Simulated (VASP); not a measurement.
# ZrS2: G0W0 gap of a sheet against vacuum (continued)

Wanted: the quasiparticle gap of a sheet of ZrS2, and how far the repeats disturb it.

Main program and level: VASP 6.6.1; PBE; plane waves and PAW (Zr_sv, S), in the first sound run; inputs show where later runs differ.

Report form: the programs' logs are mostly left out.

## 4. Empty bands, box 11 Å

The next step needs empty bands that the ground-state run didn't converge, so the Hamiltonian is diagonalised exactly for NBANDS bands, in a single step. LOPTICS writes the k-derivatives of the orbitals (WAVEDER), which give the long-wavelength limit of the screening.

The input, INCAR:

```
SYSTEM = ZrS2
PREC = Accurate
ENCUT = 370
ISMEAR = 0
SIGMA = 0.01
LREAL = .FALSE.
GGA = PE
NBANDS = 312
LASPH = .TRUE.
ALGO = Exact
NELM = 1
LWAVE = .TRUE.
LCHARG = .FALSE.
LOPTICS = .TRUE.
NEDOS = 1000
CSHIFT = 0.1
```

POSCAR is that of step 3.

KPOINTS is that of step 3.

On the command line:

```bash
$ mpirun -np 8 vasp_std
```

Elapsed: 88 s, on 8 MPI ranks; peak memory 3.3 GiB.

The gap is read on the k-mesh alone, so it is an upper bound where the band edges lie off the mesh.

This step gave:

```yaml
gap_on_the_k_mesh: 1.411 eV
least_direct_gap_on_the_k_mesh: 1.701 eV
```

WAVECAR now holds 312 bands for 24 electrons.

## 5. G0W0, box 11 Å, bands in the sums 312

This step: G0W0 on PBE; plane waves and PAW (Zr_sv_GW, S_GW) (VASP 6.6.1).

G0W0 keeps orbitals and screening fixed and shifts each of the lowest NBANDSGW levels once.

The input, INCAR:

```
SYSTEM = ZrS2
PREC = Accurate
ENCUT = 370
ISMEAR = 0
SIGMA = 0.01
LREAL = .FALSE.
GGA = PE
NBANDS = 312
LASPH = .TRUE.
ALGO = EVGW0
NELMGW = 1
ENCUTGW = 90
NOMEGA = 48
PRECFOCK = Fast
NBANDSGW = 24
LWAVE = .FALSE.
LCHARG = .FALSE.
```

POSCAR is that of step 4.

KPOINTS is that of step 4.

On the command line:

```bash
$ mpirun -np 8 vasp_std
```

Elapsed: 7.2 min, on 8 MPI ranks; peak memory 3.8 GiB.

Numbers from this step:

| Item | Value |
| --- | --- |
| quasiparticle gap on the mesh | 2.872 eV |
| smallest direct quasiparticle gap on the mesh | 3.136 eV |
| gap of the starting orbitals on the mesh | 1.411 eV |

GW takes the gap from 1.411 to 2.872 eV. The mesh misses a band edge: at the starting level the path gave a gap 0.02 eV smaller. The sheet keeps a typed, unrelaxed lattice constant, and the Coulomb interaction between its repeats isn't cut. Spin-orbit coupling is left out. The value holds for 312 bands, ENCUTGW = 90 eV and this mesh, and isn't shown to be converged in them. VASP warns that the automatic setting of its frequency mesh failed and advises more k points, so the value is in doubt.

## 6. Ground state with more vacuum, box 12.5 Å, height 12.5

This step: PBE; plane waves and PAW (Zr_sv_GW, S_GW) (VASP 6.6.1).

The cell is made 12.5 Å high around the same sheet, and the chain is run again; the band count grows with the volume, so that the sums reach the same energy.

The input, INCAR:

```
SYSTEM = ZrS2
PREC = Accurate
ENCUT = 370
EDIFF = 1E-08
NELM = 100
ISMEAR = 0
SIGMA = 0.01
LREAL = .FALSE.
ALGO = Normal
GGA = PE
NBANDS = 18
LASPH = .TRUE.
LORBIT = 11
LWAVE = .TRUE.
LCHARG = .FALSE.
KPAR = 8
```

The input, POSCAR:

```
ZrS2
1.0
    4.0833875000      0.0000000000      0.0000000000
   -2.0416937500      3.5363173085      0.0000000000
    0.0000000000      0.0000000000     12.5000000000
Zr S
1 2
Direct
    0.0000000000      0.0000000000      0.5000000000
    0.3333333333      0.6666666667      0.5992809617
    0.6666666667      0.3333333333      0.4007190383
```

KPOINTS is that of step 5.

On the command line:

```bash
$ mpirun -np 8 vasp_std
```

Elapsed: 20 s, on 8 MPI ranks; peak memory 2.1 GiB.

This step gave:

```
Fermi energy      : -2.097 eV
gap on the k-mesh : 1.412 eV
```

## 7. Empty bands, box 12.5 Å, height 12.5

The empty bands are made again, for the run that follows.

The input, INCAR:

```
SYSTEM = ZrS2
PREC = Accurate
ENCUT = 370
ISMEAR = 0
SIGMA = 0.01
LREAL = .FALSE.
GGA = PE
NBANDS = 352
LASPH = .TRUE.
ALGO = Exact
NELM = 1
LWAVE = .TRUE.
LCHARG = .FALSE.
LOPTICS = .TRUE.
NEDOS = 1000
CSHIFT = 0.1
```

POSCAR is that of step 6.

KPOINTS is that of step 6.

On the command line:

```bash
$ mpirun -np 8 vasp_std
```

Run time: 3.8 min. Hardware: 8 MPI ranks; peak memory 3.9 GiB.

WAVECAR now holds 352 bands for 24 electrons.

## 8. G0W0, box 12.5 Å, bands in the sums 352, height 12.5

This step: G0W0 on PBE; plane waves and PAW (Zr_sv_GW, S_GW) (VASP 6.6.1).

G0W0 in the taller cell, at the same response cutoff, frequencies and mesh.

The input, INCAR:

```
SYSTEM = ZrS2
PREC = Accurate
ENCUT = 370
ISMEAR = 0
SIGMA = 0.01
LREAL = .FALSE.
GGA = PE
NBANDS = 352
LASPH = .TRUE.
ALGO = EVGW0
NELMGW = 1
ENCUTGW = 90
NOMEGA = 48
PRECFOCK = Fast
NBANDSGW = 24
LWAVE = .FALSE.
LCHARG = .FALSE.
```

POSCAR is that of step 7.

KPOINTS is that of step 7.

On the command line:

```bash
$ mpirun -np 8 vasp_std
```

Elapsed: 10 min, on 8 MPI ranks; peak memory 4.4 GiB.

The gap is now 2.917 eV, +45 meV against the lowest cell. Of the change against the lowest cell, +1 meV is already in the starting gap. The sheet keeps a typed, unrelaxed lattice constant, and the Coulomb interaction between its repeats isn't cut. Spin-orbit coupling is left out. VASP warns that the automatic setting of its frequency mesh failed and advises more k points, so the value is in doubt.

## 9. Ground state with more vacuum, box 14 Å, height 14

This step: PBE; plane waves and PAW (Zr_sv_GW, S_GW) (VASP 6.6.1).

The cell is made 14 Å high around the same sheet, and the chain is run again; the band count grows with the volume, so that the sums reach the same energy.

The input, INCAR:

```
SYSTEM = ZrS2
PREC = Accurate
ENCUT = 370
EDIFF = 1E-08
NELM = 100
ISMEAR = 0
SIGMA = 0.01
LREAL = .FALSE.
ALGO = Normal
GGA = PE
NBANDS = 18
LASPH = .TRUE.
LORBIT = 11
LWAVE = .TRUE.
LCHARG = .FALSE.
KPAR = 8
```

The input, POSCAR:

```
ZrS2
1.0
    4.0833875000      0.0000000000      0.0000000000
   -2.0416937500      3.5363173085      0.0000000000
    0.0000000000      0.0000000000     14.0000000000
Zr S
1 2
Direct
    0.0000000000      0.0000000000      0.5000000000
    0.3333333333      0.6666666667      0.5886437158
    0.6666666667      0.3333333333      0.4113562842
```

KPOINTS is that of step 8.

On the command line:

```bash
$ mpirun -np 8 vasp_std
```

Elapsed: 26 s, on 8 MPI ranks; peak memory 2.4 GiB.

## 10. Empty bands, box 14 Å, height 14

The input, INCAR:

```
SYSTEM = ZrS2
PREC = Accurate
ENCUT = 370
ISMEAR = 0
SIGMA = 0.01
LREAL = .FALSE.
GGA = PE
NBANDS = 392
LASPH = .TRUE.
ALGO = Exact
NELM = 1
LWAVE = .TRUE.
LCHARG = .FALSE.
LOPTICS = .TRUE.
NEDOS = 1000
CSHIFT = 0.1
```

POSCAR is that of step 9.

KPOINTS is that of step 9.

On the command line:

```bash
$ mpirun -np 8 vasp_std
```

Wall time 3.8 min (8 MPI ranks); peak memory 4.7 GiB; 30 min of CPU time.

WAVECAR now holds 392 bands for 24 electrons.

## 11. G0W0, box 14 Å, bands in the sums 392, height 14

This step: G0W0 on PBE; plane waves and PAW (Zr_sv_GW, S_GW) (VASP 6.6.1).

The input, INCAR:

```
SYSTEM = ZrS2
PREC = Accurate
ENCUT = 370
ISMEAR = 0
SIGMA = 0.01
LREAL = .FALSE.
GGA = PE
NBANDS = 392
LASPH = .TRUE.
ALGO = EVGW0
NELMGW = 1
ENCUTGW = 90
NOMEGA = 48
PRECFOCK = Fast
NBANDSGW = 24
LWAVE = .FALSE.
LCHARG = .FALSE.
```

POSCAR is that of step 10.

KPOINTS is that of step 10.

On the command line:

```bash
$ mpirun -np 8 vasp_std
```

It took 11 min on 8 MPI ranks; peak memory 5.1 GiB; 1.5 h of CPU time.

The gap is now 2.956 eV, +84 meV against the lowest cell. Of the change against the lowest cell, +1 meV is already in the starting gap. The sheet keeps a typed, unrelaxed lattice constant, and the Coulomb interaction between its repeats isn't cut. Spin-orbit coupling is left out. VASP warns that the automatic setting of its frequency mesh failed and advises more k points, so the value is in doubt.

## 12. Ground state with more vacuum, box 18 Å, height 18

This step: PBE; plane waves and PAW (Zr_sv_GW, S_GW) (VASP 6.6.1).

The cell is made 18 Å high around the same sheet, and the chain is run again; the band count grows with the volume, so that the sums reach the same energy.

The input, INCAR:

```
SYSTEM = ZrS2
PREC = Accurate
ENCUT = 370
EDIFF = 1E-08
NELM = 100
ISMEAR = 0
SIGMA = 0.01
LREAL = .FALSE.
ALGO = Normal
GGA = PE
NBANDS = 18
LASPH = .TRUE.
LORBIT = 11
LWAVE = .TRUE.
LCHARG = .FALSE.
KPAR = 8
```

The input, POSCAR:

```
ZrS2
1.0
    4.0833875000      0.0000000000      0.0000000000
   -2.0416937500      3.5363173085      0.0000000000
    0.0000000000      0.0000000000     18.0000000000
Zr S
1 2
Direct
    0.0000000000      0.0000000000      0.5000000000
    0.3333333333      0.6666666667      0.5689451123
    0.6666666667      0.3333333333      0.4310548877
```

KPOINTS is that of step 11.

On the command line:

```bash
$ mpirun -np 8 vasp_std
```

It took 42 s on 8 MPI ranks; peak memory 2.9 GiB.

## 13. Empty bands, box 18 Å, height 18

The input, INCAR:

```
SYSTEM = ZrS2
PREC = Accurate
ENCUT = 370
ISMEAR = 0
SIGMA = 0.01
LREAL = .FALSE.
GGA = PE
NBANDS = 504
LASPH = .TRUE.
ALGO = Exact
NELM = 1
LWAVE = .TRUE.
LCHARG = .FALSE.
LOPTICS = .TRUE.
NEDOS = 1000
CSHIFT = 0.1
```

POSCAR is that of step 12.

KPOINTS is that of step 12.

On the command line:

```bash
$ mpirun -np 8 vasp_std
```

Elapsed: 9.1 min, on 8 MPI ranks; peak memory 6.7 GiB.

WAVECAR now holds 504 bands for 24 electrons.

## 14. G0W0, box 18 Å, bands in the sums 504, height 18

This step: G0W0 on PBE; plane waves and PAW (Zr_sv_GW, S_GW) (VASP 6.6.1).

The input, INCAR:

```
SYSTEM = ZrS2
PREC = Accurate
ENCUT = 370
ISMEAR = 0
SIGMA = 0.01
LREAL = .FALSE.
GGA = PE
NBANDS = 504
LASPH = .TRUE.
ALGO = EVGW0
NELMGW = 1
ENCUTGW = 90
NOMEGA = 48
PRECFOCK = Fast
NBANDSGW = 24
LWAVE = .FALSE.
LCHARG = .FALSE.
```

POSCAR is that of step 13.

KPOINTS is that of step 13.

On the command line:

```bash
$ mpirun -np 8 vasp_std
```

Wall time 14 min (8 MPI ranks); peak memory 7.4 GiB.

The gap is now 3.038 eV, +167 meV against the lowest cell. Of the change against the lowest cell, +1 meV is already in the starting gap. The sheet keeps a typed, unrelaxed lattice constant, and the Coulomb interaction between its repeats isn't cut. Spin-orbit coupling is left out. VASP warns that the automatic setting of its frequency mesh failed and advises more k points, so the value is in doubt.

## 15. Ground state with more vacuum, box 23 Å, height 23

This step: PBE; plane waves and PAW (Zr_sv_GW, S_GW) (VASP 6.6.1).

The cell is made 23 Å high around the same sheet, and the chain is run again; the band count grows with the volume, so that the sums reach the same energy.

The input, INCAR:

```
SYSTEM = ZrS2
PREC = Accurate
ENCUT = 370
EDIFF = 1E-08
NELM = 100
ISMEAR = 0
SIGMA = 0.01
LREAL = .FALSE.
ALGO = Normal
GGA = PE
NBANDS = 18
LASPH = .TRUE.
LORBIT = 11
LWAVE = .TRUE.
LCHARG = .FALSE.
KPAR = 8
```

The input, POSCAR:

```
ZrS2
1.0
    4.0833875000      0.0000000000      0.0000000000
   -2.0416937500      3.5363173085      0.0000000000
    0.0000000000      0.0000000000     23.0000000000
Zr S
1 2
Direct
    0.0000000000      0.0000000000      0.5000000000
    0.3333333333      0.6666666667      0.5539570444
    0.6666666667      0.3333333333      0.4460429556
```

KPOINTS is that of step 14.

On the command line:

```bash
$ mpirun -np 8 vasp_std
```

It took 28 s on 8 MPI ranks; peak memory 2.8 GiB; 3.3 min of CPU time.

## 16. Empty bands, box 23 Å, height 23

The input, INCAR:

```
SYSTEM = ZrS2
PREC = Accurate
ENCUT = 370
ISMEAR = 0
SIGMA = 0.01
LREAL = .FALSE.
GGA = PE
NBANDS = 648
LASPH = .TRUE.
ALGO = Exact
NELM = 1
LWAVE = .TRUE.
LCHARG = .FALSE.
LOPTICS = .TRUE.
NEDOS = 1000
CSHIFT = 0.1
```

POSCAR is that of step 15.

KPOINTS is that of step 15.

On the command line:

```bash
$ mpirun -np 8 vasp_std
```

It took 9.3 min on 8 MPI ranks; peak memory 9.6 GiB.

WAVECAR now holds 648 bands for 24 electrons.

## 17. G0W0, box 23 Å, bands in the sums 648, height 23

This step: G0W0 on PBE; plane waves and PAW (Zr_sv_GW, S_GW) (VASP 6.6.1).

The input, INCAR:

```
SYSTEM = ZrS2
PREC = Accurate
ENCUT = 370
ISMEAR = 0
SIGMA = 0.01
LREAL = .FALSE.
GGA = PE
NBANDS = 648
LASPH = .TRUE.
ALGO = EVGW0
NELMGW = 1
ENCUTGW = 90
NOMEGA = 48
PRECFOCK = Fast
NBANDSGW = 24
LWAVE = .FALSE.
LCHARG = .FALSE.
```

POSCAR is that of step 16.

KPOINTS is that of step 16.

On the command line:

```bash
$ mpirun -np 8 vasp_std
```

Wall time 19 min (8 MPI ranks); peak memory 11 GiB.

The gap is now 3.113 eV, +241 meV against the lowest cell. Of the change against the lowest cell, +1 meV is already in the starting gap. The sheet keeps a typed, unrelaxed lattice constant, and the Coulomb interaction between its repeats isn't cut. Spin-orbit coupling is left out. VASP warns that the automatic setting of its frequency mesh failed and advises more k points, so the value is in doubt.

## 18. Summary

This step: GW series: G0W0 on PBE; plane waves and PAW (VASP 6.6.1).

Derived from the runs above.

Gaps by cell height:

```tsv
cell height (Å)	bands	Kohn-Sham gap at PBE (eV)	quasiparticle gap (eV)	direct quasiparticle gap (eV)	cost (core minutes)
11	312	1.411	2.872	3.136	69.61
12.5	352	1.412	2.917	3.181	113.1
14	392	1.412	2.956	3.219	122.2
18	504	1.412	3.038	3.301	182.2
23	648	1.412	3.113	3.375	223.6
```

## 19. What came out

```
G0W0 on PBE, 312 bands, ENCUTGW 90 eV, NOMEGA 48, mesh 9×9×1 : 1.411 → 2.872 eV
```

In words: G0W0 gives a quasiparticle gap of 2.872 eV on the mesh in the lowest cell, 1.46 eV over the PBE gap on the same mesh. On mesh and path the starting valence top lies at (0.152, 0.152) and the conduction bottom at Γ, so the starting gap is indirect. The GW mesh misses an edge: at the starting level the gap along the path is 0.02 eV smaller, and with that offset the quasiparticle gap would be about 2.85 eV. From a height of 11 to 23 Å the starting gap changes by +1 meV and the G0W0 gap by +241 meV: the repeated sheets screen one another through the long-range Coulomb interaction, which isn't cut here. A line against one over the height, fitted to all points, misses them by up to 8 meV and gives 3.33 eV at infinite height. Fitted without the tallest cell, the line predicts 3.092 eV for it, against 3.113 eV computed. The in-plane mesh is fixed, and for a sheet its error grows with the height, so the extrapolated value isn't the converged gap of the free sheet. Bands, response cutoff and mesh weren't tested for convergence. Spin-orbit coupling is left out; with Zr in the cell it can split or shift band edges, by an amount that depends on which atoms form them and isn't tested here. The in-plane lattice constant was typed and not relaxed; the sheet is stretched, by 6.2 N/m, and the gaps belong to that strained sheet. VASP warned that the automatic setting of its frequency mesh failed, and advised more k points, in all GW runs. Those values are in doubt. Not tabulated here, as repeats of values shown or as unfit to read for their mesh, reference level or band range: pressures of a box with vacuum or a charge (ground state, ground state with more vacuum, relaxation); gaps (empty bands, relaxation); eps2 curves (empty bands); eps1 curves and static values (empty bands).

## Going back to the frequency grid

One thing was left open. The log of the run of step 17 says:

```text
|     Automatic setting of frequency mesh for GW failed. Frequency mesh       |
|     properly not suitable for determining QP energies. Consider             |
|     increasing number of kpoints.                                           |
```

The input set NOMEGA = 48 and nothing else about the grid, which reaches 156 eV with a spacing of 0.60 eV near 10 eV. Its first step, 0.73 eV, is too large beside a starting gap of 1.41 eV. The warning suggests more k points, but the grid itself can be refined on the same mesh. Unless CSHIFT is set, fewer frequencies also mean a wider broadening of the response, and a wide broadening shifts the quasiparticle levels.

The cure is more frequencies, with the end of the grid's dense part (OMEGAMAX) set by hand. CSHIFT is fixed as well, or the broadening would change with every grid. After a fresh ground state and empty bands, the GW step runs with these changes:

```diff
-NOMEGA = 48
+NOMEGA = 384
+MAXMEM = 1400
+OMEGAMAX = 30
+CSHIFT = 0.2
```

MAXMEM only caps each rank's memory. The series that tests it:

| run | NOMEGA | OMEGAMAX (eV) | CSHIFT (eV) | spacing near 10 eV (eV) | grid warning | gap (eV) | wall time |
| --- | --- | --- | --- | --- | --- | --- | --- |
| first run | 48 | default | default | 0.60 | yes | 3.113 | 19 min |
| the same again | 48 | default | default | 0.60 | yes | 3.113 | 11 min |
| test | 192 | 30 | 0.4 | 0.29 | no | 2.861 | 17 min |
| test | 192 | 30 | 0.2 | 0.29 | no | 2.821 | 17 min |
| rerun | 384 | 30 | 0.2 | 0.15 | no | 2.826 | 24 min |
| test | 384 | 30 | 0.1 | 0.15 | no | 2.819 | 23 min |

Doubling the grid from 192 to 384 points moves the gap by 5 meV, and the warning is gone. Halving the broadening from 0.4 to 0.2 eV moves it by 40 meV, and halving it again by 7 meV. That leaves about 0.02 eV of doubt from the frequency integration. The first run was on 8 MPI ranks of Intel Xeon Platinum 8488C (Sapphire Rapids), shared host. The new runs used another build of VASP 6.6.1, on 27 MPI ranks of AMD EPYC (Zen 4) in a virtual machine, shared host.

Each of these GW runs was repeated in this way:

| run | first gap (eV) | rerun (eV) | change (eV) | NOMEGA | last doubling (eV) | wall time, on various hosts |
| --- | --- | --- | --- | --- | --- | --- |
| G0W0 on PBE, 312 bands, third cell vector 11.000 Å (step 5) | 2.872 | 2.648 | -0.224 | 48 → 384 | +0.006 | 7.2 min (8 ranks) → 5.5 min (13 ranks) |
| G0W0 on PBE, 352 bands, third cell vector 12.500 Å (step 8) | 2.917 | 2.678 | -0.239 | 48 → 384 | +0.006 | 10 min (8 ranks) → 5.3 min (16 ranks) |
| G0W0 on PBE, 392 bands, third cell vector 14.000 Å (step 11) | 2.956 | 2.705 | -0.251 | 48 → 384 | +0.007 | 11 min (8 ranks) → 11 min (14 ranks) |
| G0W0 on PBE, 504 bands, third cell vector 18.000 Å (step 14) | 3.038 | 2.766 | -0.272 | 48 → 384 | +0.006 | 14 min (8 ranks) → 15 min (14 ranks) |
| G0W0 on PBE, 648 bands, third cell vector 23.000 Å (step 17) | 3.113 | 2.826 | -0.287 | 48 → 384 | +0.005 | 19 min (8 ranks) → 24 min (27 ranks) |

The coarse grids put every gap too high, by 0.22 to 0.29 eV. The reruns' values replace them. The error isn't the same in every run: differences between these gaps change by up to 0.06 eV, so comparisons between the runs should be read from the reruns too. Any other number above that rests on the quasiparticle levels is still that of the coarse grid. Convergence in the bands, the response cutoff and the k mesh is a separate matter, which this test doesn't settle.

[Lines on the potential files, build, host, timing and source positions are cut from VASP's logs without a mark.]

[Logs are printed without paths, hosts, clocks, repeated set-up lines and the standing remarks that a program may print on its own settings, such as how far it seeks lower states.]

[Hosts, paths, dates, database ids (printed as entryN), source tags and the programs' standing remarks are cut or masked in the printed files.]

[Pressures printed for these runs are not shown converged in the cutoff: they can be off by several GPa and have the wrong sign.]

[In band tables of VASP the shares of atoms and orbitals are scaled to a sum of 1 inside the atoms' spheres.]
